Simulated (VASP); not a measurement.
# InP (I-4m2) in VASP: settings compared

InP is run at these levels: r2SCAN, PBE; tasks: dielectric tensor, G0W0 quasiparticle levels.

Everything below comes from runs of VASP 6.6.1. Logs are shortened: lines on timing, memory, paths and dates and some standing lists are left out, and cuts for length are marked.

## (1) The cell of the first run

The structure is tetragonal, space group I-4m2 (No. 119). Conventional cell: a = 4.261 Å, b = 4.261 Å, c = 5.774 Å, α = 90.00°, β = 90.00°, γ = 90.00°. Within 3.4 Å of In (site symmetry -4m2) lie 4 P at 2.57 Å. P (site symmetry -4m2) has 4 In at 2.57 Å within 3.4 Å.

## (2) Dielectric tensor, r2SCAN (epitaxial xy strain +2.0%)

The input, INCAR:

```
PREC = Accurate
ENCUT = 520
EDIFF = 1E-8
ISMEAR = 0
SIGMA = 0.01
LREAL = F
LASPH = T
NELM = 80
ALGO = Normal
ISIF = 2
LWAVE = F
LCHARG = F
METAGGA = R2SCAN
LMIXTAU = T
LCALCEPS = T
```

The input, KPOINTS:

```
regular mesh
0
Gamma
  6 6 6
```

The input, POSCAR:

```
InP
1.0
    0.0000000000      3.0128633875      2.8871300864
    3.0128633875      0.0000000000      2.8871300864
    3.0128633875      3.0128633875      0.0000000000
In P
1 1
Direct
    0.0000000000      0.0000000000      0.0000000000
    0.2500000000      0.2500000000      0.2500000000
```

Potentials or basis: VASP PAW PBE potentials, release 64 (In_d, P).

On the command line:

```
> cat potpaw_PBE.64/In_d/POTCAR potpaw_PBE.64/P/POTCAR > POTCAR
> mpirun -np 1 vasp_std > vasp.out
```

OUTCAR:

```text
PREC = Accurate
   ENCUT = 520
   EDIFF = 1E-8
   ISMEAR = 0
   LREAL = F
   LASPH = T
   NELM = 80
   ISIF = 2
   METAGGA = R2SCAN

 ion  position               nearest neighbor table
   1  0.000  0.000  0.000-   2 2.57   2 2.57   2 2.57   2 2.57
   2  0.250  0.250  0.250-   1 2.57   1 2.57   1 2.57   1 2.57

  LATTYP: Found a body centered tetragonal cell.
 ALAT       =     4.2608322642
 C/A-ratio  =     1.3551953738

  Lattice vectors:

 A1 = (   0.0000000000,  -3.0128633875,  -2.8871300864)
 A2 = (   0.0000000000,   3.0128633875,  -2.8871300864)
 A3 = (   3.0128633875,   0.0000000000,   2.8871300864)

Analysis of symmetry for initial positions (statically):
=====================================================================
 Subroutine PRICEL returns:
 Original cell was already a primitive cell.

 Routine SETGRP: Setting up the symmetry group for a
 body centered tetragonal supercell.

 Subroutine GETGRP returns: Found  8 space group operations
 (whereof  8 operations were pure point group operations)
 out of a pool of 16 trial point group operations.

The static configuration has the point symmetry D_2d.

Analysis of symmetry for dynamics (positions and initial velocities):
=====================================================================
 Subroutine PRICEL returns:
 Original cell was already a primitive cell.

 Routine SETGRP: Setting up the symmetry group for a
 body centered tetragonal supercell.

 Subroutine GETGRP returns: Found  8 space group operations
 (whereof  8 operations were pure point group operations)
 out of a pool of 16 trial point group operations.

The dynamic configuration has the point symmetry D_2d.

 Subroutine INISYM returns: Found  8 space group operations
 (whereof  8 operations are pure point group operations),
 and found     1 'primitive' translations

----------------------------------------------------------------------------------------

                                     Primitive cell

  volume of cell :      52.4150

  direct lattice vectors                    reciprocal lattice vectors
     0.000000000  3.012863387  2.887130086    -0.165955085  0.165955085  0.173182359
     3.012863387  0.000000000  2.887130086     0.165955085 -0.165955085  0.173182359
     3.012863387  3.012863387  0.000000000     0.165955085  0.165955085 -0.173182359

  length of vectors
     4.172872623  4.172872623  4.260832264     0.291675008  0.291675008  0.291675008

  position of ions in fractional coordinates (direct lattice)
     0.000000000  0.000000000  0.000000000
     0.250000000  0.250000000  0.250000000

  ion indices of the primitive-cell ions
   primitive index   ion index
                 1           1
                 2           2

----------------------------------------------------------------------------------------

 KPOINTS: regular mesh

Automatic generation of k-mesh.
 Grid dimensions read from file:
 generate k-points for:    6    6    6

 Generating k-lattice:

  Cartesian coordinates                     Fractional coordinates (reciprocal lattice)
    -0.027659181  0.027659181  0.028863727     0.166666667  0.000000000  0.000000000
     0.027659181 -0.027659181  0.028863727     0.000000000  0.166666667  0.000000000
     0.027659181  0.027659181 -0.028863727     0.000000000  0.000000000  0.166666667

  Length of vectors
     0.048612501  0.048612501  0.048612501

  Shift w.r.t. Gamma in fractional coordinates (k-lattice)
     0.000000000  0.000000000  0.000000000

 Subroutine IBZKPT returns following result:
 ===========================================

 Found     30 irreducible k-points:

 Following reciprocal coordinates:
            Coordinates               Weight
[... 33 lines left out ...]
 SYSTEM =  unknown system
   PREC   = accura    normal or accurate (medium, high low for compatibility)
   ISTART =      0    job   : 0-new  1-cont  2-samecut
   ICHARG =      2    charge: 1-file 2-atom 10-const
   ISPIN  =      1    spin polarized calculation?
   LNONCOLLINEAR =      F non collinear calculations
   LSORBIT =      F    spin-orbit coupling
   LASPH  =      T    aspherical Exc in radial PAW
   ENCUT  =  520.0 eV  38.22 Ry    6.18 a.u.   7.76  7.76  7.92*2*pi/ulx,y,z
   NELM   =     80;   NELMIN=  2; NELMDL= -5     # of ELM steps
   EDIFF  = 0.1E-07   stopping-criterion for ELM
   LREAL  =      F    real-space projection
   EDIFFG = 0.1E-06   stopping-criterion for IOM
   NSW    =      0    number of steps for IOM
   IBRION =     -1    ionic relax: 0-MD 1-quasi-New 2-CG
   NFREE  =      0    steps in history (QN), initial steepest desc. (CG)
   ISIF   =      2    stress and relaxation
   ISYM   =      2    0-nonsym 1-usesym 2-fastsym
   POTIM  = 0.5000    time-step for ionic-motion
   TEBEG  =    0.0;   TEEND  =   0.0 temperature during run
   PSTRESS=    0.0 pullay stress
   NELECT =      18.0000    total number of electrons
   NUPDOWN=      -1.0000    fix difference up-down
   EMIN   =  10.00;   EMAX   =-10.00  energy-range for DOS
   EFERMI =   0.00;   METHOD = LEGACY
   ISMEAR =     0;   SIGMA  =   0.01  broadening in eV -4-tet -1-fermi 0-gaus
   EFERMI_NEDOS =   21; number of points for ismear=-14 and -15
   IALGO  =     38    algorithm
   IMIX   =      4    mixing-type and parameters
     AMIX     =   0.40;   BMIX     =  1.00
     AMIX_MAG =   1.60;   BMIX_MAG =  1.00
  volume/ion in A,a.u.               =      26.21       176.86
  Fermi-wavevector in a.u.,A,eV,Ry     =   1.146429  2.166437 17.882137  1.314300
  Thomas-Fermi vector in A             =   2.283114
   LORBIT       =      0    0 simple, 1 ext, 2 COOP (PROOUT), +10 PAW based schemes
   METAGGA = R2SCAN    functional components
   LHFCALC =     F    Hartree Fock is set to
   AEXX    =    0.0000 exact exchange contribution
   IVDW    =     0    specifies the selected vdW correction
   LEPSILON=     F    determine dielectric tensor
   LRPA    =     F    only Hartree local field effects (RPA)
   LRPA       =     F
 non-spin polarized calculation
 Gauss-broadening in eV      SIGMA  =   0.01
  energy-cutoff  :      520.00
  volume of cell :       52.41
 maximum number of plane-waves:      1428
   NGX = 15   NGY = 15   NGZ = 15

 number of electron      18.0000004 magnetization

 Free energy of the ion-electron system (eV)
  ---------------------------------------------------
  ext. energy  EPLUGINS =         0.00000000
  ---------------------------------------------------
  free energy    TOTEN  =       -32.27664203 eV

  energy without entropy =      -32.27664203  energy(sigma->0) =      -32.27664203

 E-fermi :   4.7986     XC(G=0):  -9.6923

 val. band max:        4.7083254380   @ k =   0.0000   0.0000   0.0000
 cond. band min:   10000.0000000000   @ k =   0.0000   0.0000   0.0000
 fundamental gap:   9995.2916745620
 Fermi energy:         4.7985666891

 k-point     1 :       0.0000    0.0000    0.0000
  band No.  band energies     occupation
      1     -10.0166      2.00000
      2     -10.0151      2.00000
      3      -9.9984      2.00000
      4      -9.8579      2.00000
      5      -9.8492      2.00000
      6      -7.1363      2.00000
      7       4.5159      2.00000
      8       4.5163      2.00000
      9       4.7083      2.00000
     10   10000.0000      0.00000
     11   10000.0000      0.00000
     12   10000.0000      0.00000
     13   10000.0000      0.00000
[... 354 lines left out ...]
  band No.  band energies     occupation
      1     -10.1663      2.00000
      2      -9.9331      2.00000
      3      -9.9236      2.00000
      4      -9.8805      2.00000
      5      -9.8315      2.00000
      6      -5.0784      2.00000
      7      -0.8425      2.00000
      8       1.8965      2.00000
      9       2.6633      2.00000
     10   10000.0000      0.00000
     11   10000.0000      0.00000
     12   10000.0000      0.00000
     13   10000.0000      0.00000

 [... further k-points ...]

------------------------ aborting loop because EDIFF is reached ----------------------------------------

            Ionic dipole moment: p[ion]=(     7.53216     7.53216     7.21783 ) |e| Angst

 Total electronic dipole moment: p[elc]=(     0.01305     0.01305     0.03666 ) |e| Angst

 MACROSCOPIC STATIC DIELECTRIC TENSOR (including local field effects)
 ------------------------------------------------------
           9.552276     0.000000     0.000000
           0.000000     9.552276     0.000000
           0.000000     0.000000     9.353635
 ------------------------------------------------------

 PIEZOELECTRIC TENSOR (including local field effects) (e Angst)
          XX          YY          ZZ          XY          YZ          ZX
  --------------------------------------------------------------------------------
  x     0.00000     0.00000     0.00000     0.00000    -2.57832     0.00000
  y     0.00000    -0.00000     0.00000     0.00000     0.00000    -2.57830
  z     0.00000     0.00000     0.00000    -2.80804     0.00000     0.00000

 PIEZOELECTRIC TENSOR (including local field effects) (C/m^2)
          XX          YY          ZZ          XY          YZ          ZX
  --------------------------------------------------------------------------------
  x     0.00000     0.00000     0.00000     0.00000    -0.78812     0.00000
  y     0.00000    -0.00000     0.00000     0.00000     0.00000    -0.78811
  z     0.00000     0.00000     0.00000    -0.85834     0.00000     0.00000

 BORN EFFECTIVE CHARGES (including local field effects) (in |e|, cummulative output)
 ---------------------------------------------------------------------------------
 ion    1
    1     2.66054     0.00000     0.00000
    2     0.00000     2.66054     0.00000
    3     0.00000     0.00000     2.49027
 ion    2
    1    -2.66054     0.00000     0.00000
    2     0.00000    -2.66054     0.00000
    3     0.00000     0.00000    -2.49027

  FORCE on cell =-STRESS in cart. coord.  units (eV):
  Direction    XX          YY          ZZ          XY          YZ          ZX
  --------------------------------------------------------------------------------------
  -------------------------------------------------------------------------------------
  Total       -0.6132713     -0.6132713     -0.0289636      0.0000000     -0.0000000      0.0000000
  in kB      -18.7459734    -18.7459734     -0.8853359      0.0000000     -0.0000000      0.0000000
  external PRESSURE =     -12.7924276 kB  Pullay stress =       0.0000000 kB

 VOLUME and BASIS-vectors are now :
 -----------------------------------------------------------------------------
  energy-cutoff  :      520.00
  volume of cell :       52.41
      direct lattice vectors                 reciprocal lattice vectors
     0.000000000  3.012863387  2.887130086    -0.165955085  0.165955085  0.173182359
     3.012863387  0.000000000  2.887130086     0.165955085 -0.165955085  0.173182359
     3.012863387  3.012863387  0.000000000     0.165955085  0.165955085 -0.173182359

 POSITION                                       TOTAL-FORCE (eV/Angst)
 -----------------------------------------------------------------------------------
      0.00000      0.00000      0.00000        -0.000000     -0.000000      0.000000
      1.50643      1.50643      1.44357         0.000000      0.000000     -0.000000
 -----------------------------------------------------------------------------------
    total drift:                                0.000003      0.000003     -0.000013

  FREE ENERGIE OF THE ION-ELECTRON SYSTEM (eV)
  ---------------------------------------------------
  free  energy   TOTEN  =       -32.2766420280 eV

  energy  without entropy=      -32.2766420280  energy(sigma->0) =      -32.27664203
```

It took 26 min on 1 thread of Intel Xeon 6975P-C (Granite Rapids), shared host; peak memory 0.45 GiB.

What came out:

```
Band gap on the k mesh                  : 0.79 eV
Electronic dielectric tensor (diagonal) : 9.55, 9.55, 9.35
Born charges (mean of the diagonal)     : In +2.60; P -2.60 e
```

Electronic dielectric tensor:
```
9.55 0.00 0.00
0.00 9.55 0.00
0.00 0.00 9.35
```

Born effective charge tensors (e):
atom 1, In
```
2.66 0.00 0.00
0.00 2.66 0.00
0.00 0.00 2.49
```
atom 2, P
```
-2.66  0.00  0.00
 0.00 -2.66  0.00
 0.00  0.00 -2.49
```

Dipole moments of the cell (e·Å, modulo the quantum; the electronic one includes what the last applied field induces): ionic 7.532, 7.532, 7.218; electronic 0.013, 0.013, 0.037

Caveat: the cell differs from its parent crystal (epitaxial xy strain +2.0%); semilocal functionals underestimate gaps, and a narrow one can read as zero; the PAW data sets were made with another functional, which shifts forces and pressure a little; spin-orbit coupling is left out, which moves the levels of the heavy elements.

## (3) G0W0 quasiparticle levels, PBE

POSCAR is that of step 2.

The input, INCAR.step1:

```
ALGO = Normal
EDIFF = 1E-8
ENCUT = 500
GGA = PE
ISMEAR = 0
LASPH = T
LCHARG = F
LREAL = F
LWAVE = T
NELM = 60
PREC = Accurate
SIGMA = 0.01
```

The input, INCAR.step2:

```
ALGO = Exact
EDIFF = 1E-8
ENCUT = 500
GGA = PE
ISMEAR = 0
ISTART = 1
LASPH = T
LCHARG = F
LOPTICS = T
LREAL = F
LWAVE = T
NBANDS = 227
NELM = 1
PREC = Accurate
SIGMA = 0.01
```

The input, INCAR.step3:

```
ALGO = EVGW0
EDIFF = 1E-8
ENCUT = 500
ENCUTGW = 150.0
GGA = PE
ISMEAR = 0
ISTART = 1
LASPH = T
LCHARG = F
LREAL = F
LWAVE = F
NBANDS = 227
NBANDSGW = 17
NELMGW = 1
NOMEGA = 96
OMEGAMAX = 20
PREC = Accurate
PRECFOCK = Fast
SIGMA = 0.01
```

The input, KPOINTS:

```
k-points
0
Gamma
  4 4 4
```

Potentials or basis: VASP PAW PBE potentials, release 64 (In_d_GW, P_GW).

On the command line:

```
> cat potpaw_PBE.64/In_d_GW/POTCAR potpaw_PBE.64/P_GW/POTCAR > POTCAR
> cp INCAR.step1 INCAR
> mpirun -np 1 vasp_std > vasp.out
> cp INCAR.step2 INCAR
> mpirun -np 1 vasp_std > vasp.out
> cp INCAR.step3 INCAR
> mpirun -np 1 vasp_std > vasp.out
```

OUTCAR:

```text
EDIFF = 1E-8
   ENCUT = 500
   ENCUTGW = 150.0
   GGA = PE
   ISMEAR = 0
   ISTART = 1
   LASPH = T
   LREAL = F
   NELMGW = 1
   PREC = Accurate
   PRECFOCK = Fast

 ion  position               nearest neighbor table
   1  0.000  0.000  0.000-   2 2.57   2 2.57   2 2.57   2 2.57
   2  0.250  0.250  0.250-   1 2.57   1 2.57   1 2.57   1 2.57

  LATTYP: Found a body centered tetragonal cell.
 ALAT       =     4.2608322642
 C/A-ratio  =     1.3551953738

[... 160 lines left out ...]
   ENCUTGW             = 150.0    cutoff for response function in eV
   ENCUTGWSOFT         = 120.0    soft cutoff for Coulomb kernel in GW response function in eV
   ENCUTLF             =  -1.0    cutoff for local field effects
   NELMGW              =     1    number of iterations in solving QP/BSE equation
   NELMHF              =     1    number of iterations in the inner HF iteration
   NKREDLFX            =     1    NKREDLFY  =   1   NKREDLFZ  =   1
 non-spin polarized calculation
 Gauss-broadening in eV      SIGMA  =   0.01
  energy-cutoff  :      500.00
  volume of cell :       52.41
 maximum number of plane-waves:      1341
  NGX = 18; NGY = 18; NGZ = 18
   NGX = 15   NGY = 15   NGZ = 15
 maximum number of plane-waves:       222
 NGX is ok and might be reduce to    18

 QP shifts <psi_nk| G(iteration)W_0 |psi_nk>: iteration 1
 for sc-GW calculations column KS-energies equals QP-energies in previous step
 and V_xc(KS)=  KS-energies - (<T + V_ion + V_H > + <T+V_H+V_ion>^1  + <V_x>^1)

 k-point   1 :       0.0000    0.0000    0.0000
  band No.  KS-energies  QP-energies   sigma(KS)   V_xc(KS)     V^pw_x(r,r')   Z            occupation Imag(sigma)

      1     -10.6067     -12.6378     -19.5592     -16.6011     -25.3329       0.6866       2.0000       0.1746
      2     -10.6067     -12.6378     -19.5592     -16.6011     -25.3329       0.6866       2.0000       0.1746
      3     -10.5897     -12.6240     -19.5711     -16.6139     -25.3534       0.6879       2.0000       0.1763
      4     -10.4751     -12.5386     -19.6864     -16.6882     -25.3608       0.6882       2.0000       0.1053
      5     -10.4687     -12.5296     -19.6741     -16.6787     -25.3509       0.6880       2.0000       0.0944
      6      -7.6729      -8.0268     -11.8486     -11.2457     -18.1402       0.5870       2.0000       0.8291
[... 248 lines left out ...]
      3     -10.5190     -12.5672     -19.6571     -16.6869     -25.4133       0.6896       2.0000       0.1592
      4     -10.4803     -12.5354     -19.6497     -16.6620     -25.3389       0.6878       2.0000       0.1004
      5     -10.4661     -12.5268     -19.6872     -16.6947     -25.3707       0.6886       2.0000       0.1070
      6      -5.4338      -5.8665     -13.1017     -12.4495     -18.5911       0.6634       2.0000       0.6588
[... 9 lines left out ...]
     16      14.9932      15.1021     -10.2020     -10.3549      -3.9824       0.7124       0.0000      -0.4650
     17      15.2639      15.1297      -9.3233      -9.1396      -3.3334       0.7303       0.0000      -0.4948
```

OUTCAR.step1:

```text
EDIFF = 1E-8
   ENCUT = 500
   GGA = PE
   ISMEAR = 0
   LASPH = T
[... 415 lines left out ...]
 -----------------------------------------------------------------------------------
      0.00000      0.00000      0.00000        -0.000000     -0.000000     -0.000000
      1.50643      1.50643      1.44357         0.000000      0.000000      0.000000
 -----------------------------------------------------------------------------------
    total drift:                               -0.000001     -0.000001     -0.000007

  FREE ENERGIE OF THE ION-ELECTRON SYSTEM (eV)
  ---------------------------------------------------
  free  energy   TOTEN  =        -8.2983923427 eV

  energy  without entropy=       -8.2983923427  energy(sigma->0) =       -8.29839234
```

Run time: 9.1 min. Hardware: 1 thread of Intel Xeon 6975P-C (Granite Rapids), shared host; peak memory 0.68 GiB.

Results:

```
Quasiparticle gap                                   : 0.83 eV
Least direct quasiparticle gap                      : 0.83 eV
Band gap of the starting levels on the mesh         : 0.34 eV
Least direct gap of the starting levels on the mesh : 0.34 eV
```

Caveat: the k points lie up to 0.46 Å⁻¹ apart; screening cutoff and mesh are small and nothing is extrapolated, so the quasiparticle values aren't converged; spin-orbit coupling is left out, which moves the levels of the heavy elements.

Where the log of VASP gives a gap of about 10000 eV, its empty bands hold a placeholder energy. The results here don't use that gap.

Checking the settings:

The output of one of the VASP runs behind these results (InP, r2SCAN, 6×6×6 mesh) holds a warning:

```
One or more components of EFIELD_PEAD are too large for comfort. In
all probability, you are too near to the onset of Zener tunneling.
Possible SOLUTIONS:
) Choose a smaller electric field.
) Use a less dense grid of k-points.
```

The finite field is too strong for this gap and k mesh. Near the onset of Zener tunnelling the polarised state is no longer stable, and the response needn't be linear. A weaker field also needs a tight EDIFF, as the signal shrinks with it.

The run was repeated with this line in the INCAR, all else as before:

```
EFIELD_PEAD = 0.002 0.002 0.002
```

The warning no longer appears.

|  | first run | second run |
| --- | --- | --- |
| electronic dielectric constant, mean of the diagonal | 9.49 | 9.31 |
| largest Born charge in size, mean of the diagonal (e) | 2.60 | 2.59 |

With the change the dielectric constant falls by 0.18 (1.9 %). The weaker field's signal is nearer the noise of the electronic convergence, so the difference is a guide to the uncertainty rather than a correction.

Both runs used VASP 6.6.1, the later one in a build with local bug fixes that don't change this comparison. The second took 31 min on one core of an Intel Xeon Platinum 8375C, on a shared host.
